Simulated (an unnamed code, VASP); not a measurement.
**Cross-check of InSe between VASP and the unnamed code**

Aim: how closely do two programs agree when they are given the same cell, functional and k mesh? The cell is taken from a series of runs on this material, whose earlier steps may have relaxed, scaled, displaced or heated it; both programs get it as it stands.

Calculated with the unnamed code; plane waves, with VASP 6.6.1 beside it; G0W0 gap at LDA.

### Step 1. Set-up

It takes space group P6_3/mmc (No. 194, hexagonal). The conventional cell has a = 4.027 Å, b = 4.027 Å, c = 16.795 Å, α = 90.00°, β = 90.00°, γ = 120.00°. Nearest to In lie 3 Se at 2.66 Å and 1 In at 2.79 Å. Nearest to Se lie 3 In at 2.66 Å. Farther neighbours and most contacts between anions are not listed.

### Step 2. VASP: G0W0 gap, LDA

Quasiparticle shifts depend on high empty states and on the cores, so they are the hardest test of two PAW sets.

Lines of VASP's logs that name or quote its potential files are left out.

The run reads the wave functions of an earlier VASP run, which isn't shown here.

INCAR

```
SYSTEM = InSe
PREC = Accurate
ENCUT = 300
ISMEAR = 0
SIGMA = 0.01
LREAL = .FALSE.
GGA = CA
NBANDS = 496
ALGO = EVGW0
NELMGW = 1
ENCUTGW = 90
NOMEGA = 64
PRECFOCK = Fast
NBANDSGW = 48
LWAVE = .FALSE.
LCHARG = .FALSE.
```

POSCAR

```
InSe
1.0
    4.0275000000      0.0000000000      0.0000000000
   -2.0137500000      3.4879170000      0.0000000000
    0.0000000000      0.0000000000     16.7950000000
In Se
4 4
Direct
    0.3333333333      0.6666666667      0.1668643278
    0.6666666667      0.3333333333      0.6668643278
    0.3333333333      0.6666666667      0.3331356722
    0.6666666667      0.3333333333      0.8331356722
    0.3333333333      0.6666666667      0.5901956820
    0.6666666667      0.3333333333      0.0901956820
    0.3333333333      0.6666666667      0.9098043180
    0.6666666667      0.3333333333      0.4098043180
```

KPOINTS

```
Automatic mesh
0
Gamma
6 6 2
0 0 0
```

The projector-augmented-wave data sets are In_d_GW and Se_GW (LDA family, release 64).

Launch:

```
$ mpirun -np 16 vasp_std
```

Numbers of over 12 decimals in the logs are rounded to 6 here.

What it wrote:

```text
[banner, memory and clock lines left out]
running   16 mpi-ranks, on    1 nodes
 distrk:  each k-point on   16 cores,    1 groups
 distr:  one band on    1 cores,   16 groups

 POSCAR found type information on POSCAR InSe
 POSCAR found :  2 types and       8 ions
|                                                                             |
|           W    W    AA    RRRRR   N    N  II  N    N   GGGG   !!!           |
|           W    W   A  A   R    R  NN   N  II  NN   N  G    G  !!!           |
|           W    W  A    A  R    R  N N  N  II  N N  N  G       !!!           |
|           W WW W  AAAAAA  RRRRR   N  N N  II  N  N N  G  GGG   !            |
|           WW  WW  A    A  R   R   N   NN  II  N   NN  G    G                |
|           W    W  A    A  R    R  N    N  II  N    N   GGGG   !!!           |
|                                                                             |
|     For optimal performance we recommend to set                             |
|       NCORE = 2 up to number-of-cores-per-socket                            |
|     NCORE specifies how many cores store one orbital (NPAR=cpu/NCORE).      |
|     This setting can greatly improve the performance of VASP for DFT.       |
|     The default, NCORE=1 might be grossly inefficient on modern             |
|     multi-core architectures or massively parallel machines. Do your [...]  |
|     Unfortunately you need to use the default for GW and RPA                |
|     calculations (for HF NCORE is supported but not extensively tested      |
|     yet).                                                                   |
|                                                                             |

|                                                                             |
|           W    W    AA    RRRRR   N    N  II  N    N   GGGG   !!!           |
|           W    W   A  A   R    R  NN   N  II  NN   N  G    G  !!!           |
|           W    W  A    A  R    R  N N  N  II  N N  N  G       !!!           |
|           W WW W  AAAAAA  RRRRR   N  N N  II  N  N N  G  GGG   !            |
|           WW  WW  A    A  R   R   N   NN  II  N   NN  G    G                |
|           W    W  A    A  R    R  N    N  II  N    N   GGGG   !!!           |
|                                                                             |
|     The default for ENCUTGWSOFT is different in this version of VASP.       |
|     please manually set ENCUTGWSOFT =90 in the INCAR file.                  |
|                                                                             |

 LDA part: xc-table for (Slater(with rela. corr.)+CA(PZ))
 , standard interpolation
 found WAVECAR, reading the header
 POSCAR, INCAR and KPOINTS ok, starting setup
 FFT: planning ... GRIDC
 FFT: planning ... GRID_SOFT
 FFT: planning ... GRID
 reading WAVECAR
 the WAVECAR file was read successfully
 initial charge from wavefunction

 The Fermi energy was updated, please check that it is located mid-gap
 values below the HOMO (VB) or above the LUMO (CB) will cause erroneous energies
 E-fermi :   2.9987

 calculate exact exchange contribution
 the WAVEDER file was read successfully
|                                                                             |
|           W    W    AA    RRRRR   N    N  II  N    N   GGGG   !!!           |
|           W    W   A  A   R    R  NN   N  II  NN   N  G    G  !!!           |
|           W    W  A    A  R    R  N N  N  II  N N  N  G       !!!           |
|           W WW W  AAAAAA  RRRRR   N  N N  II  N  N N  G  GGG   !            |
|           WW  WW  A    A  R   R   N   NN  II  N   NN  G    G                |
|           W    W  A    A  R    R  N    N  II  N    N   GGGG   !!!           |
|                                                                             |
|     Automatic setting of frequency mesh for GW failed. Frequency mesh       |
|     properly not suitable for determining QP energies. Consider             |
|     increasing number of kpoints.                                           |
|                                                                             |

energies w=
    0.000    0.000    0.168    0.000    0.336    0.000    0.502    0.000
    0.668    0.000    0.832    0.000    0.995    0.000    1.155    0.000
    1.314    0.000    1.470    0.000    1.624    0.000    1.776    0.000
    1.926    0.000    2.074    0.000    2.220    0.000    2.364    0.000
    2.507    0.000    2.648    0.000    2.789    0.000    2.929    0.000
    3.068    0.000    3.208    0.000    3.347    0.000    3.487    0.000
    3.628    0.000    3.771    0.000    3.915    0.000    4.061    0.000
    4.210    0.000    4.362    0.000    4.518    0.000    4.679    0.000
    4.844    0.000    5.015    0.000    5.193    0.000    5.379    0.000
    5.573    0.000    5.777    0.000    5.993    0.000    6.222    0.000
    6.466    0.000    6.727    0.000    7.009    0.000    7.314    0.000
    7.646    0.000    8.010    0.000    8.411    0.000    8.858    0.000
    9.357    0.000    9.922    0.000   10.567    0.000   11.311    0.000
   12.178    0.000   13.206    0.000   14.441    0.000   15.954    0.000
   17.853    0.000   20.302    0.000   23.580    0.000   28.185    0.000
   35.116    0.000   46.702    0.000   69.937    0.000  139.833    0.000
 responsefunction array rank=     480
 LDA part: xc-table for (Slater(with rela. corr.)+CA(PZ))
 , standard interpolation

 allocating   4 responsefunctions rank=   480
 shmem allocating  64 responsefunctions rank=   480
 response function shared by NCSHMEM nodes    1
 Doing            4  frequencies on each core in blocks of           64
NQ=   1    0.0000    0.0000    0.0000,
|.........|.........|.........|.........|.........|.........|.........|.........
 performed       3172000 updates of chi_q(r,r)
 total number of BLAS operations       5162.81 Gflops
NQ=   2    0.1667    0.0000    0.0000,
|.........|.........|.........|.........|.........|.........|.........|.........
 performed       8535000 updates of chi_q(r,r)
 total number of BLAS operations      13967.32 Gflops
NQ=   3    0.3333    0.0000    0.0000,
|.........|.........|.........|.........|.........|.........|.........|.........
 performed      13898000 updates of chi_q(r,r)
 total number of BLAS operations      22655.60 Gflops
NQ=   4    0.5000    0.0000    0.0000,
|.........|.........|.........|.........|.........|.........|.........|.........
 performed      18023000 updates of chi_q(r,r)
 total number of BLAS operations      29457.62 Gflops
NQ=   5    0.1667    0.1667    0.0000,
|.........|.........|.........|.........|.........|.........|.........|.........
 performed      23386000 updates of chi_q(r,r)
 total number of BLAS operations      38262.13 Gflops
NQ=   6    0.3333    0.1667    0.0000,
|.........|.........|.........|.........|.........|.........|.........|.........
 performed      29320000 updates of chi_q(r,r)
 total number of BLAS operations      48527.68 Gflops
NQ=   7    0.3333    0.3333    0.0000,
|.........|.........|.........|.........|.........|.........|.........|.........
 performed      32968000 updates of chi_q(r,r)
 total number of BLAS operations      54839.65 Gflops
NQ=   8    0.0000    0.0000    0.5000,
|.........|.........|.........|.........|.........|.........|.........|.........
 performed      36140000 updates of chi_q(r,r)
 total number of BLAS operations      60446.62 Gflops
NQ=   9    0.1667    0.0000    0.5000,
|.........|.........|.........|.........|.........|.........|.........|.........
 performed      41503000 updates of chi_q(r,r)
 total number of BLAS operations      68981.13 Gflops
NQ=  10    0.3333    0.0000    0.5000,
|.........|.........|.........|.........|.........|.........|.........|.........
 performed      46866000 updates of chi_q(r,r)
 total number of BLAS operations      78059.85 Gflops
NQ=  11    0.5000    0.0000    0.5000,
|.........|.........|.........|.........|.........|.........|.........|.........
 performed      50991000 updates of chi_q(r,r)
 total number of BLAS operations      85287.85 Gflops
NQ=  12    0.1667    0.1667    0.5000,
|.........|.........|.........|.........|.........|.........|.........|.........
 performed      56354000 updates of chi_q(r,r)
 total number of BLAS operations      93822.36 Gflops
NQ=  13    0.3333    0.1667    0.5000,
|.........|.........|.........|.........|.........|.........|.........|.........
 performed      62288000 updates of chi_q(r,r)
 total number of BLAS operations     103868.33 Gflops
NQ=  14    0.3333    0.3333    0.5000,
|.........|.........|.........|.........|.........|.........|.........|.........
 performed      65936000 updates of chi_q(r,r)
 total number of BLAS operations     110594.09 Gflops
 resolving degeneracies of screened two electron integrals

 calculate QP shifts <psi_nk| G(iteration)W_0 |psi_nk>: iteration 1
 entering main loop
```

Parts of OUTCAR (step 2):

```text
ion  position               nearest neighbor table
   1  0.333  0.667  0.167-   6 2.66   6 2.66   6 2.66   3 2.79
   2  0.667  0.333  0.667-   5 2.66   5 2.66   5 2.66   4 2.79
   3  0.333  0.667  0.333-   8 2.66   8 2.66   8 2.66   1 2.79
   4  0.667  0.333  0.833-   7 2.66   7 2.66   7 2.66   2 2.79
   5  0.333  0.667  0.590-   2 2.66   2 2.66   2 2.66
   6  0.667  0.333  0.090-   1 2.66   1 2.66   1 2.66
   7  0.333  0.667  0.910-   4 2.66   4 2.66   4 2.66
   8  0.667  0.333  0.410-   3 2.66   3 2.66   3 2.66

  LATTYP: Found a hexagonal cell.
 ALAT       =     4.0275000000
 C/A-ratio  =     4.1700806952

 Subroutine GETGRP returns: Found 24 space group operations
 (whereof 12 operations were pure point group operations)

The static configuration has the point symmetry D_3d.
 The point group associated with its full space group is D_6h.

 Found     14 irreducible k-points:

   k-points           NKPTS =     14   k-points in BZ     NKDIM =     72   number of bands    NBANDS=    496

   dimension x,y,z NGX =    24 NGY =   24 NGZ =   96
   dimension x,y,z NGXF=    48 NGYF=   48 NGZF=  192

   ENCUT  =  300.0 eV  22.05 Ry    4.70 a.u.   5.69  5.69 23.72*2*pi/ulx,y,z

   NELECT =      76.0000    total number of electrons

  energy-cutoff  :      300.00
  volume of cell :      235.93
      direct lattice vectors                 reciprocal lattice vectors
     4.027500000  0.000000000  0.000000000     0.248292986  0.143352035  0.000000000
    -2.013750000  3.487917000  0.000000000     0.000000000  0.286704070  0.000000000
     0.000000000  0.000000000 16.795000000     0.000000000  0.000000000  0.059541530

 k-points in reciprocal lattice and weights: Automatic mesh
   0.00000000  0.00000000  0.00000000       0.014
   0.16666667  0.00000000  0.00000000       0.083
   0.33333333  0.00000000  0.00000000       0.083
   0.50000000  0.00000000  0.00000000       0.042
   0.16666667  0.16666667  0.00000000       0.083
   0.33333333  0.16666667  0.00000000       0.167
   0.33333333  0.33333333  0.00000000       0.028
   0.00000000  0.00000000  0.50000000       0.014
   0.16666667  0.00000000  0.50000000       0.083
[...]
0.33333333  0.16666667  0.50000000       0.167
   0.33333333  0.33333333  0.50000000       0.028

 E-fermi :   2.9987

 QP shifts <psi_nk| G(iteration)W_0 |psi_nk>: iteration 1
 for sc-GW calculations column KS-energies equals QP-energies in previous step
 and V_xc(KS)=  KS-energies - (<T + V_ion + V_H > + <T+V_H+V_ion>^1  + <V_x>^1)
 k-point   1 :       0.0000    0.0000    0.0000
  band No.  KS-energies  QP-energies   sigma(KS)   V_xc(KS)     V^pw_x(r,r')   Z            occupation Imag(sigma)
    ...
     35       1.7608       1.5213     -12.7780     -12.4452     -14.4461       0.7194       2.0000       0.1046
     36       1.8390       1.6094     -12.8392     -12.5204     -14.4883       0.7200       2.0000       0.1026
     37       1.8390       1.6094     -12.8392     -12.5204     -14.4883       0.7200       2.0000       0.1026
     38       2.9111       2.7138     -12.1148     -11.8456     -13.0382       0.7327       2.0000       0.0925
     39       3.0862       3.6030     -10.2650     -10.9356      -7.3435       0.7707       0.0000       0.0378
     40       4.5244       5.0418     -10.9518     -11.6414      -7.6555       0.7502       0.0000       0.0215
     41       4.8681       5.3765      -9.6584     -10.3157      -5.9898       0.7734       0.0000       0.0199
     42       4.8867       5.3946      -9.6592     -10.3221      -5.8811       0.7662       0.0000       0.0134
    ...

 k-point   2 :       0.1667    0.0000    0.0000
  band No.  KS-energies  QP-energies   sigma(KS)   V_xc(KS)     V^pw_x(r,r')   Z            occupation Imag(sigma)
    ...
     35       1.4724       1.2110     -12.6073     -12.2429     -14.3265       0.7172       2.0000       0.1067
     36       1.5902       1.3389     -12.7249     -12.3748     -14.4333       0.7181       2.0000       0.1046
     37       1.8270       1.5408     -11.5723     -11.1770     -12.8875       0.7242       2.0000       0.1001
     38       2.6768       2.4570     -12.1824     -11.8813     -13.2680       0.7302       2.0000       0.0976
     39       4.3770       4.9237     -10.9277     -11.6509      -7.7682       0.7560       0.0000       0.0344
     40       4.9223       5.4989     -11.1793     -11.9554      -7.7164       0.7429       0.0000       0.0287
     41       5.3975       5.8465      -9.2797      -9.8663      -5.4350       0.7654       0.0000       0.0091
     42       5.7065       6.2036      -9.5985     -10.2539      -5.6413       0.7585       0.0000       0.0074
    ...

 k-point   3 :       0.3333    0.0000    0.0000
  band No.  KS-energies  QP-energies   sigma(KS)   V_xc(KS)     V^pw_x(r,r')   Z            occupation Imag(sigma)
    ...
     35       1.0175       0.7265     -12.0657     -11.6526     -13.9609       0.7046       2.0000       0.1136
     36       1.1436       0.8580     -12.5396     -12.1389     -14.3730       0.7128       2.0000       0.1095
     37       1.6719       1.3868     -11.5527     -11.1588     -12.8352       0.7237       2.0000       0.1080
     38       1.8821       1.5936     -11.7672     -11.3708     -12.9921       0.7279       2.0000       0.1050
     39       4.2467       4.5810      -8.6348      -9.0671      -5.1563       0.7735       0.0000      -0.0011
     40       4.3752       4.8859     -10.4464     -11.1174      -6.9993       0.7611       0.0000       0.0404
     41       4.8498       5.4094     -10.7073     -11.4515      -7.0684       0.7519       0.0000       0.0329
     42       4.9864       5.3605      -9.3269      -9.8201      -5.7353       0.7583       0.0000      -0.0015
    ...

 k-point   4 :       0.5000    0.0000    0.0000
  band No.  KS-energies  QP-energies   sigma(KS)   V_xc(KS)     V^pw_x(r,r')   Z            occupation Imag(sigma)
    ...
     35       0.7906       0.4530     -10.9711     -10.4999     -12.4601       0.7164       2.0000       0.1165
     36       0.8372       0.5341     -11.8838     -11.4498     -13.8862       0.6983       2.0000       0.1151
     37       0.9436       0.6450     -12.4646     -12.0442     -14.3547       0.7102       2.0000       0.1118
     38       1.5370       1.2269     -11.4980     -11.0727     -12.7069       0.7290       2.0000       0.1062
     39       3.8814       4.3503     -10.0482     -10.6565      -6.6535       0.7708       0.0000       0.0408
     40       4.0273       4.3379      -8.8580      -9.2612      -5.5722       0.7704       0.0000      -0.0051
     41       4.7416       5.2804     -10.6258     -11.3404      -6.9720       0.7540       0.0000       0.0341
     42       4.7548       5.1045      -9.3833      -9.8446      -5.9290       0.7583       0.0000      -0.0027
    ...

[... 4 further parts left out ...]
```

### Following up the warning on the frequency grid

The log of VASP's run of step 2 flags a fault:

```text
 -----------------------------------------------------------------------------
|                                                                             |
|           W    W    AA    RRRRR   N    N  II  N    N   GGGG   !!!           |
|           W    W   A  A   R    R  NN   N  II  NN   N  G    G  !!!           |
|           W    W  A    A  R    R  N N  N  II  N N  N  G       !!!           |
|           W WW W  AAAAAA  RRRRR   N  N N  II  N  N N  G  GGG   !            |
|           WW  WW  A    A  R   R   N   NN  II  N   NN  G    G                |
|           W    W  A    A  R    R  N    N  II  N    N   GGGG   !!!           |
|                                                                             |
|     Automatic setting of frequency mesh for GW failed. Frequency mesh       |
|     properly not suitable for determining QP energies. Consider             |
|     increasing number of kpoints.                                           |
|                                                                             |
 -----------------------------------------------------------------------------
```

NOMEGA = 64 has to cover frequencies up to 140 eV, and near 10 eV its points are 0.64 eV apart. Its first step, 0.17 eV, is too large beside a starting gap of 0.18 eV. The warning suggests more k points, but the grid itself can be refined on the same mesh. Unless CSHIFT is set, fewer frequencies also mean a wider broadening of the response, and a wide broadening shifts the quasiparticle levels.

The rerun takes more frequencies, sets the end of the grid's dense part (OMEGAMAX), and fixes CSHIFT so that grid and broadening can be tested one at a time. After a fresh ground state and empty bands, the GW step runs with these changes:

```diff
-NOMEGA = 64
+NOMEGA = 384
+MAXMEM = 1400
+OMEGAMAX = 30
+CSHIFT = 0.2
```

MAXMEM only caps each rank's memory. Started by `mpirun -np 31 vasp_std`, it gives these band edges in OUTCAR:

```text
 k-point   1 :       0.0000    0.0000    0.0000
  band No.  KS-energies  QP-energies   sigma(KS)   V_xc(KS)     V^pw_x(r,r')   Z            occupation Imag(sigma)
    ...
     38       2.9111       2.7425     -12.0747     -11.8456     -13.0382       0.7357       2.0000       0.0214
     39       3.0862       3.6405     -10.2130     -10.9356      -7.3435       0.7671       0.0000      -0.0457
```

All runs of the test:

| run | NOMEGA | OMEGAMAX (eV) | CSHIFT (eV) | spacing near 10 eV (eV) | grid warning | gap (eV) |
| --- | --- | --- | --- | --- | --- | --- |
| first run | 64 | default | default | 0.64 | yes | 0.889 |
| the same again | 64 | default | default | 0.64 | yes | 0.889 |
| test | 192 | 30 | 0.4 | 0.12 | yes | 0.951 |
| test | 192 | 30 | 0.2 | 0.12 | yes | 0.902 |
| rerun | 384 | 30 | 0.2 | 0.07 | no | 0.898 |
| test | 384 | 30 | 0.1 | 0.07 | no | 0.867 |

Doubling the grid from 192 to 384 points moves the gap by 4 meV, and the warning is gone. Halving the broadening from 0.4 to 0.2 eV moves it by 49 meV, and halving it again by 31 meV. So the frequency integration is still uncertain by about 0.07 eV. The first run was on 16 MPI ranks of Intel Xeon 6975P-C (Granite Rapids), shared host. The new runs used another build of VASP 6.6.1, on 31 MPI ranks of AMD EPYC (Zen 4) in a virtual machine, shared host.

The gap goes from 0.889 to 0.898 eV. So the coarse grid happened to matter little here, which only the rerun could show. Convergence in the bands, the response cutoff and the k mesh is a separate matter, which this test doesn't settle.

(Continued in part 2 of 2.)

[Lines on the potential files, build, host, timing and source positions are cut from VASP's logs without a mark.]

[Logs are printed without paths, hosts, clocks, repeated set-up lines and the standing remarks that a program may print on its own settings, such as how far it seeks lower states.]

[Hosts, paths, dates, database ids (printed as entryN), source tags and the programs' standing remarks are cut or masked in the printed files.]
